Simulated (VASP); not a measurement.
Crystal: Ir3C4.

```xyz
7
Lattice="4.2362 0.0000 0.0000 0.0000 4.2362 0.0000 0.0000 0.0000 4.2362" Properties=species:S:1:pos:R:3 pbc="T T T"
Ir    2.1181    2.1181    0.0000
Ir    0.0000    2.1181    2.1181
Ir    2.1181    0.0000    2.1181
C     2.1181    2.1181    2.1181
C     2.1181    0.0000    0.0000
C     0.0000    2.1181    0.0000
C     0.0000    0.0000    2.1181
```

The cell was built by a generator and needn't be a form met in nature.

The cell isn't the ideal one: species swapped into the W3N4 type (Pm-3m, No. 221).

| Quantity | Value |
| --- | --- |
| Program | VASP 6.6.1 |
| Task | relaxation of cell and atoms |
| Functional | PBE |
| Potentials or basis | VASP PAW PBE potentials, release 64 (Ir, C) |
| Cutoff | 600 eV |
| k mesh | 4 × 4 × 4 |
| Occupations | gaussian, width 0.1 eV |
| Spin | no spin polarisation |

At the start: pressure 9.8 GPa; volume 10.86 Å³/atom.

Where does the relaxation end?

Over 3 steps the energy falls by 10.6 meV/atom and the volume is 11.23 Å³/atom (+3.4 %); space group Pm-3m (No. 221, to 0.05 Å).

Step by step:
```
step  energy change (eV)  largest force (eV/Å)  pressure (GPa)  volume (Å³)
   1              0.0000                0.0000            9.80        76.02
   2              0.1716                0.0000          -14.73        83.56
   3             -0.0742                0.0000           -0.18        78.58
```

Final structure:
```yaml
crystal:
  lattice:
    - [4.28331, 0.00000, 0.00000]
    - [0.00000, 4.28331, 0.00000]
    - [0.00000, 0.00000, 4.28331]
  atoms:
    - { symbol: Ir, position: [0.50000, 0.50000, 0.00000] }
    - { symbol: Ir, position: [0.00000, 0.50000, 0.50000] }
    - { symbol: Ir, position: [0.50000, 0.00000, 0.50000] }
    - { symbol: C, position: [0.50000, 0.50000, 0.50000] }
    - { symbol: C, position: [0.50000, 0.00000, 0.00000] }
    - { symbol: C, position: [0.00000, 0.50000, 0.00000] }
    - { symbol: C, position: [0.00000, 0.00000, 0.50000] }
```

Caveat: the k mesh is coarse (spacing up to 0.37 Å⁻¹), so the values aren't converged.

Timing: the PBE cell relaxation behind this (7 atoms in its input) needed 55 s on one MPI rank of AMD EPYC 9R45 (Zen 5). The command was `mpirun -np 1 vasp_std > vasp.out`. The host was shared with other jobs.

Refining the calculation:

The output of the VASP run above holds a warning:

```
Your highest band is occupied at some k-points! Unless you are
performing a calculation for an insulator or semiconductor, without
unoccupied bands, you have included TOO FEW BANDS!! Please increase
the parameter NBANDS in file INCAR to ensure that the highest band
is unoccupied at all k-points. It is always recommended to include
a few unoccupied bands to accelerate the convergence of
molecular-dynamics runs (even for insulators or semiconductors),
since the presence of unoccupied bands improves wavefunction
prediction and helps to suppress 'band-crossings'.
```

With 25 bands the highest one wasn't always empty. A run without an empty band can't tell whether further states should be occupied, and if they should, its results are off.

So the calculation was run again with this line in the INCAR, and nothing else changed:

```
NBANDS = 35
```

The warning no longer appears.

|  | first run | second run |
| --- | --- | --- |
| relaxed volume per atom (Å³) | 11.23 | 11.23 |
| relaxed length of the first cell vector (Å) | 4.283 | 4.283 |

Here the values hardly move, which could only be known by checking.

Both runs used VASP 6.6.1, the later one in a build with local bug fixes. The second took 90 s on one core of an Intel Xeon Platinum 8375C, on a shared host.
